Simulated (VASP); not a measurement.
# 2H-WS2 5 layers, 2H (AA') in VASP, part 3 of 3

How does 2H-WS2 5 layers, 2H (AA') behave as a surface?

VASP 6.6.1; PBE, no spin polarisation; plane waves and PAW (S, W).

So far. Step 2 (Relaxing the slab): The run ended after 36 ionic steps, 2.511 eV below its first step, once forces and stress met EDIFFG = -0.02. Step 3 (Potential and states of the slab): The vacuum level lies 5.27 eV above the highest filled level at the upper face; both faces agree, as the slab has next to no dipole.

### Step 4. The slab in a field

A field across the slab, with the atoms held, gives the electronic response: the dipole changes linearly with the field, and the energy has a linear term from the slab's own dipole and a quadratic one from its polarisability.

The input, INCAR:

```
SYSTEM = WS2
PREC = Normal
ENCUT = 340
EDIFF = 1E-06
NELM = 120
ISMEAR = -1
SIGMA = 0.05
LREAL = Auto
ALGO = Fast
GGA = PE
NBANDS = 60
LASPH = .TRUE.
LORBIT = 11
LWAVE = .FALSE.
LCHARG = .FALSE.
KPAR = 4
IDIPOL = 3
LDIPOL = .TRUE.
DIPOL = 0.5 0.5 0.5
EFIELD = -0.1
LVHAR = .TRUE.
```

The input, POSCAR:

```
WS2
1.0
    3.1844025424      0.0000000000      0.0000000000
   -1.5922012712      2.7577734976      0.0000000000
    0.0000000000      0.0000000000     47.3781011621
S W
10 5
Direct
    0.3333333333      0.6666666667      0.1903680555
    0.3333333333      0.6666666667      0.2565375365
    0.0000000000      0.0000000000      0.3305373372
    0.0000000000      0.0000000000      0.3967070504
    0.3333333333      0.6666666667      0.4669444990
    0.3333333333      0.6666666667      0.5330555010
    0.0000000000      0.0000000000      0.6032929496
    0.0000000000      0.0000000000      0.6694626628
    0.3333333333      0.6666666667      0.7434624635
    0.3333333333      0.6666666667      0.8096319445
    0.0000000000      0.0000000000      0.2234565302
    0.3333333333      0.6666666667      0.3636169350
    0.0000000000      0.0000000000      0.5000000000
    0.3333333333      0.6666666667      0.6363830650
    0.0000000000      0.0000000000      0.7765434698
```

The input, KPOINTS:

```
Automatic mesh
0
Gamma
12 12 1
0 0 0
```

The projector-augmented-wave data sets are S and W (PBE family, release 64).

Launch:

```
$ mpirun -np 4 vasp_std
```

What it wrote:

```text
[... set-up lines as in an earlier step ...]
 entering main loop
       N       E                     dE             d eps       ncg     rms          rms(c)
DAV:   1     0.463435473188E+03    0.46344E+03   -0.29839E+04  2328   0.902E+02
DAV:   2    -0.723606957195E+02   -0.53580E+03   -0.51491E+03  3056   0.234E+02
DAV:   3    -0.123672981054E+03   -0.51312E+02   -0.50306E+02  2776   0.757E+01
DAV:   4    -0.126082097914E+03   -0.24091E+01   -0.23900E+01  3448   0.164E+01
[...]
RMM:   8    -0.114828888866E+04    0.87966E+03   -0.26565E+02  4171   0.483E+01    0.685E+01
RMM:   9    -0.813904378688E+03    0.33438E+03   -0.54564E+01  3958   0.285E+01    0.649E+01
RMM:  10    -0.777336973932E+03    0.36567E+02   -0.12511E+01  4264   0.216E+01    0.628E+01
[... 100 further cycles ...]
RMM: 111    -0.118552936230E+03   -0.69255E-04   -0.39171E-06  2006   0.400E-03    0.201E-02
RMM: 112    -0.118552962080E+03   -0.25850E-04   -0.70356E-07  1534   0.198E-03    0.203E-02
RMM: 113    -0.118552967839E+03   -0.57585E-05   -0.74107E-07  1596   0.187E-03    0.210E-02
RMM: 114    -0.118553015348E+03   -0.47510E-04   -0.35890E-06  1653   0.279E-03    0.207E-02
[...]
RMM: 118    -0.118552682270E+03   -0.14167E-05   -0.32202E-07  1401   0.135E-03    0.231E-02
RMM: 119    -0.118552676638E+03    0.56315E-05   -0.37739E-07  1454   0.154E-03    0.239E-02
RMM: 120    -0.118552674617E+03    0.20213E-05   -0.78055E-08  1120   0.107E-03
 -----------------------------------------------------------------------------
|                                                                             |
|           W    W    AA    RRRRR   N    N  II  N    N   GGGG   !!!           |
|           W    W   A  A   R    R  NN   N  II  NN   N  G    G  !!!           |
|           W    W  A    A  R    R  N N  N  II  N N  N  G       !!!           |
|           W WW W  AAAAAA  RRRRR   N  N N  II  N  N N  G  GGG   !            |
|           WW  WW  A    A  R   R   N   NN  II  N   NN  G    G                |
|           W    W  A    A  R    R  N    N  II  N    N   GGGG   !!!           |
|                                                                             |
|     The electronic self-consistency was not achieved in the given           |
|     number of steps (NELM). The forces and other quantities evaluated       |
|     might not be reliable so examine the results carefully. If you find     |
|     spurious results, we suggest increasing NELM, if you were close to      |
|     convergence or switching to a different ALGO or adjusting the           |
|     density mixing parameters otherwise.                                    |
|                                                                             |
 -----------------------------------------------------------------------------

   1 F= -.11855267E+03 E0= -.11855264E+03  d E =-.706642E-04
```

Wall time 3.7 min (4 MPI ranks of AMD EPYC 9R45, shared host); peak memory 1.1 GiB.

OUTCAR, selected parts (step 4):

```text
 dipolmoment           0.000000      0.000000     -0.098419 electrons x Angstroem

 k-point     1 :       0.0000    0.0000    0.0000
  band No.  band energies     occupation
    ...
     41       1.0045      2.00000
     42       1.4040      2.00000
     43       1.7299      2.00000
     44       2.0248      1.99998
     45       2.3177      1.99190
     46       3.9678      0.00000
     47       3.9678      0.00000
     48       4.1206      0.00000
     49       4.1206      0.00000
     50       4.2483      0.00000
    ...

  Total       -0.3495533     -0.3495533      1.0330591      0.0000000     -0.0000000      0.0000000
  in kB       -1.3460456     -1.3460456      3.9780620      0.0000000     -0.0000000      0.0000000
  external PRESSURE =       0.4286570 kB  Pullay stress =       0.0000000 kB

 POSITION                                       TOTAL-FORCE (eV/Angst)
 -----------------------------------------------------------------------------------
     -0.00000      1.83852      9.01928        -0.000000      0.000000     -0.025494
     -0.00000      1.83852     12.15426         0.000000     -0.000000      0.015053
      0.00000      0.00000     15.66023        -0.000000      0.000000      0.002679
      0.00000      0.00000     18.79523         0.000000      0.000000     -0.023208
     -0.00000      1.83852     22.12294        -0.000000      0.000000     -0.010541
     -0.00000      1.83852     25.25516        -0.000000      0.000000      0.023002
      0.00000      0.00000     28.58287         0.000000      0.000000      0.035396
      0.00000      0.00000     31.71787         0.000000      0.000000      0.009267
     -0.00000      1.83852     35.22384         0.000000      0.000000     -0.008183
     -0.00000      1.83852     38.35882         0.000000      0.000000      0.035056
      0.00000      0.00000     10.58695        -0.000000     -0.000000     -0.037000
     -0.00000      1.83852     17.22748         0.000000     -0.000000     -0.003512
      0.00000      0.00000     23.68905         0.000000      0.000000     -0.012368
     -0.00000      1.83852     30.15062         0.000000      0.000000     -0.020444
      0.00000      0.00000     36.79116         0.000000      0.000000      0.020296
 -----------------------------------------------------------------------------------
    total drift:                                0.000026     -0.000016     -0.001061

  FREE ENERGIE OF THE ION-ELECTRON SYSTEM (eV)
  ---------------------------------------------------
  free  energy   TOTEN  =      -118.5526746168 eV

  energy  without entropy=     -118.5526039527  energy(sigma->0) =     -118.55263928

 vacuum level on the upper side and lower side of the slab         8.629         6.021

[... 8 parts as in an earlier step ...]

[... 11 further parts left out ...]
[key lines of the parts left out:]
E-fermi :   2.5930
```

The electronic loop did not meet EDIFF within NELM cycles, so this run is left out of the comparison.

### Step 5. The slab in a field

Edit INCAR of step 4 so:

```diff
@@ -19,3 +19,3 @@
 DIPOL = 0.5 0.5 0.5
-EFIELD = -0.1
+EFIELD = 0.1
 LVHAR = .TRUE.
```

POSCAR is that of step 4.

KPOINTS is that of step 4.

Launch:

```
$ mpirun -np 4 vasp_std
```

What it wrote:

```text
[... set-up lines as in an earlier step ...]
 entering main loop
       N       E                     dE             d eps       ncg     rms          rms(c)
DAV:   1     0.463321923018E+03    0.46332E+03   -0.29835E+04  2320   0.902E+02
DAV:   2    -0.728577535048E+02   -0.53618E+03   -0.51395E+03  3096   0.234E+02
DAV:   3    -0.123697752899E+03   -0.50840E+02   -0.49903E+02  2768   0.755E+01
DAV:   4    -0.126082059941E+03   -0.23843E+01   -0.23657E+01  3424   0.162E+01
DAV:   5    -0.126135269921E+03   -0.53210E-01   -0.53078E-01  3088   0.262E+00    0.625E+01
RMM:   6    -0.246532404088E+03   -0.12040E+03   -0.62789E+01  3303   0.225E+01    0.421E+01
RMM:   7    -0.203002087958E+04   -0.17835E+04   -0.67219E+02  4443   0.827E+01    0.667E+01
RMM:   8    -0.111174560424E+04    0.91828E+03   -0.27750E+02  4171   0.491E+01    0.649E+01
RMM:   9    -0.690006120568E+03    0.42174E+03   -0.47504E+01  3862   0.268E+01    0.532E+01
RMM:  10    -0.649337614950E+03    0.40669E+02   -0.59633E+01  4057   0.208E+01    0.481E+01
RMM:  11    -0.374860610093E+03    0.27448E+03   -0.10753E+02  3310   0.191E+01    0.398E+01
RMM:  12    -0.320541394840E+03    0.54319E+02   -0.50473E+01  3484   0.135E+01    0.317E+01
RMM:  13    -0.173048777995E+03    0.14749E+03   -0.24348E+01  2985   0.111E+01    0.301E+01
RMM:  14    -0.125534497729E+03    0.47514E+02   -0.12030E+01  2901   0.760E+00    0.194E+01
RMM:  15    -0.173228422055E+03   -0.47694E+02   -0.13243E+01  3058   0.707E+00    0.258E+01
RMM:  16    -0.141241628532E+03    0.31987E+02   -0.11189E+00  2889   0.289E+00    0.221E+01
RMM:  17    -0.155271271609E+03   -0.14030E+02   -0.79625E-01  3095   0.201E+00    0.271E+01
RMM:  18    -0.135259852784E+03    0.20011E+02   -0.19139E+00  3266   0.247E+00    0.194E+01
RMM:  19    -0.120863101836E+03    0.14397E+02   -0.21796E+00  3303   0.259E+00    0.880E+00
RMM:  20    -0.121208910521E+03   -0.34581E+00   -0.64497E-01  2986   0.178E+00    0.829E+00
RMM:  21    -0.121405258690E+03   -0.19635E+00   -0.21917E-01  3056   0.113E+00    0.833E+00
RMM:  22    -0.121804214734E+03   -0.39896E+00   -0.36317E-02  3156   0.523E-01    0.888E+00
RMM:  23    -0.121367203913E+03    0.43701E+00   -0.21113E-02  3132   0.312E-01    0.827E+00
RMM:  24    -0.120886603333E+03    0.48060E+00   -0.78784E-02  3342   0.557E-01    0.774E+00
RMM:  25    -0.123722776090E+03   -0.28362E+01   -0.15483E-01  3577   0.755E-01    0.109E+01
RMM:  26    -0.121564054488E+03    0.21587E+01   -0.17551E-01  3811   0.835E-01    0.882E+00
RMM:  27    -0.121992138862E+03   -0.42808E+00   -0.51135E-01  4196   0.153E+00    0.989E+00
RMM:  28    -0.120723617494E+03    0.12685E+01   -0.15318E-02  2985   0.372E-01    0.805E+00
RMM:  29    -0.121089697512E+03   -0.36608E+00   -0.10327E-01  3773   0.639E-01    0.860E+00
RMM:  30    -0.119251093948E+03    0.18386E+01   -0.38082E-02  3327   0.376E-01    0.435E+00
[...]
RMM:  65    -0.118568328400E+03    0.14827E-02   -0.21793E-04  3420   0.253E-02    0.971E-02
RMM:  66    -0.118564444616E+03    0.38838E-02   -0.17618E-03  4215   0.704E-02    0.836E-02
RMM:  67    -0.118564444244E+03    0.37176E-06   -0.25908E-05  2836   0.122E-02    0.831E-02
RMM:  68    -0.118564718732E+03   -0.27449E-03   -0.13856E-05  2661   0.811E-03    0.836E-02
RMM:  69    -0.118565911773E+03   -0.11930E-02   -0.26178E-04  3908   0.264E-02    0.855E-02
RMM:  70    -0.118565891776E+03    0.19997E-04   -0.27119E-05  2931   0.947E-03    0.843E-02
RMM:  71    -0.118554793449E+03    0.11098E-01   -0.19707E-02  4560   0.226E-01    0.712E-02
RMM:  72    -0.118554141622E+03    0.65183E-03   -0.10606E-03  4427   0.565E-02    0.579E-02
RMM:  73    -0.118554627634E+03   -0.48601E-03   -0.72459E-04  4234   0.450E-02    0.508E-02
RMM:  74    -0.118555508085E+03   -0.88045E-03   -0.57598E-04  4267   0.393E-02    0.446E-02
RMM:  75    -0.118555936911E+03   -0.42883E-03   -0.14578E-04  3732   0.197E-02    0.377E-02
RMM:  76    -0.118556649337E+03   -0.71243E-03   -0.26368E-04  4060   0.273E-02    0.425E-02
WARNING in EDDRMM: call to ZHEGV failed, returncode =   6  3     54
RMM:  77    -0.118556675368E+03   -0.26031E-04   -0.13996E-05  2631   0.700E-03    0.402E-02
RMM:  78    -0.118556517378E+03    0.15799E-03   -0.96690E-06  2649   0.602E-03    0.380E-02
RMM:  79    -0.118556527164E+03   -0.97859E-05   -0.80995E-07  1948   0.269E-03    0.381E-02
RMM:  80    -0.118556526637E+03    0.52647E-06   -0.23277E-07  1760   0.149E-03
   1 F= -.11855653E+03 E0= -.11855653E+03  d E =-.953559E-06
```

Run time: 2.5 min. Hardware: 4 MPI ranks; peak memory 1.1 GiB.

From OUTCAR (step 5):

```text
   NELECT =      90.0000    total number of electrons

 dipolmoment           0.000000      0.000000      0.176235 electrons x Angstroem

 E-fermi :   2.6265

 k-point     1 :       0.0000    0.0000    0.0000
  band No.  band energies     occupation
    ...
     41       1.1875      2.00000
     42       1.4867      2.00000
     43       1.7000      2.00000
     44       1.9062      2.00000
     45       2.1167      1.99993
     46       4.3228      0.00000
     47       4.4561      0.00000
     48       4.4564      0.00000
     49       4.5990      0.00000
     50       4.6000      0.00000
    ...

  Total       -0.3424454     -0.3424454      1.0298271     -0.0000000      0.0000000      0.0000000
  in kB       -1.3186750     -1.3186750      3.9656163     -0.0000000      0.0000000      0.0000000
  external PRESSURE =       0.4427555 kB  Pullay stress =       0.0000000 kB

 POSITION                                       TOTAL-FORCE (eV/Angst)
 -----------------------------------------------------------------------------------
     -0.00000      1.83852      9.01928         0.000000      0.000000     -0.030510
     -0.00000      1.83852     12.15426         0.000000     -0.000000      0.009086
      0.00000      0.00000     15.66023        -0.000000     -0.000000      0.000978
      0.00000      0.00000     18.79523        -0.000000     -0.000000     -0.028949
     -0.00000      1.83852     22.12294         0.000000     -0.000000     -0.012706
     -0.00000      1.83852     25.25516         0.000000     -0.000000      0.020071
      0.00000      0.00000     28.58287         0.000000     -0.000000      0.033370
      0.00000      0.00000     31.71787        -0.000000     -0.000000      0.006010
     -0.00000      1.83852     35.22384        -0.000000     -0.000000     -0.013594
     -0.00000      1.83852     38.35882        -0.000000     -0.000000      0.033371
      0.00000      0.00000     10.58695         0.000000      0.000000     -0.026351
     -0.00000      1.83852     17.22748        -0.000000     -0.000000      0.003832
      0.00000      0.00000     23.68905         0.000000     -0.000000     -0.007284
     -0.00000      1.83852     30.15062         0.000000     -0.000000     -0.015178
      0.00000      0.00000     36.79116        -0.000000      0.000000      0.027855
 -----------------------------------------------------------------------------------
    total drift:                                0.000026     -0.000015     -0.000689

  FREE ENERGIE OF THE ION-ELECTRON SYSTEM (eV)
  ---------------------------------------------------
  free  energy   TOTEN  =      -118.5565266374 eV

  energy  without entropy=     -118.5565256838  energy(sigma->0) =     -118.55652616

 vacuum level on the upper side and lower side of the slab         6.453         8.199

[... 8 parts as in an earlier step ...]

[... 9 further parts left out ...]
```

Numbers from this step:

```
electronic cycles              : 80
free energy (TOTEN)            : -118.5565 eV
Fermi energy                   : 2.627 eV
dipole moment                  : 0, 0, 0.1762 e·Å
gap on the k-mesh              : 1.090 eV
least direct gap on the k-mesh : 1.303 eV
```

The planar average of the electrostatic potential oscillates, so the rows of the table below give means over windows of 2 Å about each position, cut where the curve ends. Its first 14 maxima inside the range that stand out by 2 % of the span (Å: eV): 0.4: 5.57, 9.9: -6.55, 11.4: -6.55, 13.9: 4.41, 16.5: -6.48, 18.0: -6.49, 20.5: 4.22, 22.9: -6.56, 24.5: -6.57, 26.9: 4.15, 29.4: -6.63, 30.9: -6.64, 33.5: 4.21, 36.0: -6.77. Its first 14 minima: 9.1: -15.0, 10.6: -10.5, 12.2: -15.0, 15.7: -15.1, 17.2: -10.5, 18.8: -15.2, 22.2: -15.2, 23.7: -10.6, 25.2: -15.2, 28.6: -15.3, 30.2: -10.7, 31.7: -15.3, 35.2: -15.2, 36.7: -10.7.

Zero at the Fermi level. The planar average of the electrostatic potential by height; means over each step:

height (Å), planar average of the electrostatic potential (eV) and a bar from the least value:
```
        0        5.4 ##############################
        2        5.4 ##############################
        4        5.2 ##############################
        6        5.0 #############################
        8       -0.8 ##################
       10       -9.9 #
       12       -9.0 ###
       14        3.2 ##########################
       16       -9.8 ##
       18      -10.4 
       20        0.6 #####################
       22       -7.6 ######
       24       -9.1 ###
       26       -3.6 #############
       28       -5.0 ###########
       30       -8.7 ####
       32       -6.9 #######
       34        0.8 #####################
       36      -10.6 
       38      -10.1 #
       40        3.4 ##########################
       42        4.3 ############################
       44        4.1 ############################
       46        3.9 ###########################
```

VASP counts the dipole in electrons times Å, so a positive number points the physical dipole along −c. A positive EFIELD is likewise a physical field along −c.

Energy at zero smearing: -118.55653 eV.

### Step 6. Putting the energies together

This step: slab, PBE; plane waves and PAW (VASP 6.6.1).

Derived from the runs above.

Numbers from this step:

- ionisation potential at the upper face: 5.269 eV

### Step 7. What came out

```json
{"ionisation potential of the slab": "5.27 eV"}
```

What this shows: The ionisation potential is 5.27 eV at both faces. The crystal is layered and no dispersion term is used, so the spacing and binding between its layers, and what hangs on them, are unreliable. The atom that ends on top (S) moved inwards by 0.02 Å, counted from the mean of all atoms. Semilocal band edges put the ionisation potential too low and the gap too small. Spin-orbit coupling is left out, which matters for the heavy elements here. The slab has a gap, so the level below the vacuum is counted from the highest filled level.

### Correction: the electronic cycle stopped too early

The electronic cycle of the run in a field in step 5 ended like this:

```text
RMM:  78    -0.118556517378E+03    0.15799E-03   -0.96690E-06  2649   0.602E-03    0.380E-02
RMM:  79    -0.118556527164E+03   -0.97859E-05   -0.80995E-07  1948   0.269E-03    0.381E-02
RMM:  80    -0.118556526637E+03    0.52647E-06   -0.23277E-07  1760   0.149E-03
```

It met EDIFF = 1e-06 eV while the density's residual, rms(c) in the last column, was still 0.0038. EDIFF only tests the change in energy from one step to the next, and that can pause while the density is still moving.

Below, "first run" is the run in a field in step 5. The reruns have a tighter EDIFF, and a lower AMIN, which calms the mixing in a long cell. Changes from the first run's INCAR to the rerun's:

```diff
-EDIFF = 1E-06
+EDIFF = 1E-08
-NELM = 120
+NELM = 500
+AMIN = 0.01
```

Started by `mpirun -np 4 vasp_std`, the last run ends with:

```text
RMM:  46    -0.118551390673E+03   -0.16053E-07   -0.37034E-09  1530   0.137E-04    0.828E-04
RMM:  47    -0.118551390662E+03    0.11220E-07   -0.15050E-09  1372   0.113E-04    0.819E-04
RMM:  48    -0.118551390663E+03   -0.12060E-08   -0.10991E-09  1269   0.979E-05
   1 F= -.11855139E+03 E0= -.11855139E+03  d E =-.129486E-05
```

The runs side by side:

| run | EDIFF (eV) | last rms(c) | dipole (e·Å) | gap (eV) | wall time |
| --- | --- | --- | --- | --- | --- |
| first run | 1e-06 | 3.8e-03 | 0.1762 | 1.090 | 2.5 min on 4 ranks |
| the same again | 1e-06 | 9.2e-05 | 0.1252 | 1.016 | 3.8 min on 4 ranks |
| test | 1e-07 | 9.0e-05 | 0.1251 | 1.016 | 69 s on 4 ranks |
| rerun | 1e-08 | 8.2e-05 | 0.1249 | 1.016 | 2.2 min on 4 ranks |

The unchanged repeat, made with another build, differs from the first run in the dipole and the gap. The last two rows agree within 0.0002 e·Å and 0.001 eV, so the tabulated values have converged to about that. The first run was on 4 MPI ranks of AMD EPYC 9R45 (Zen 5), shared host. The later ones used another build of VASP 6.6.1, on AMD EPYC (Zen 3) in virtual machines on shared hosts.

The dipole goes from 0.1762 to 0.1249 e·Å (-29.1 %) and the gap goes from 1.090 to 1.016 eV (-6.8 %). The new values replace that run's.

[Lines on the potential files, build, host, timing and source positions are cut from VASP's logs without a mark.]

[Logs are printed without paths, hosts, clocks, repeated set-up lines and the standing remarks that a program may print on its own settings, such as how far it seeks lower states.]

[Hosts, paths, dates, database ids (printed as entryN), source tags and the programs' standing remarks are cut or masked in the printed files.]

[In band tables of VASP the shares of atoms and orbitals are scaled to a sum of 1 inside the atoms' spheres.]

[Runs that stopped without an error message from VASP are left out.]
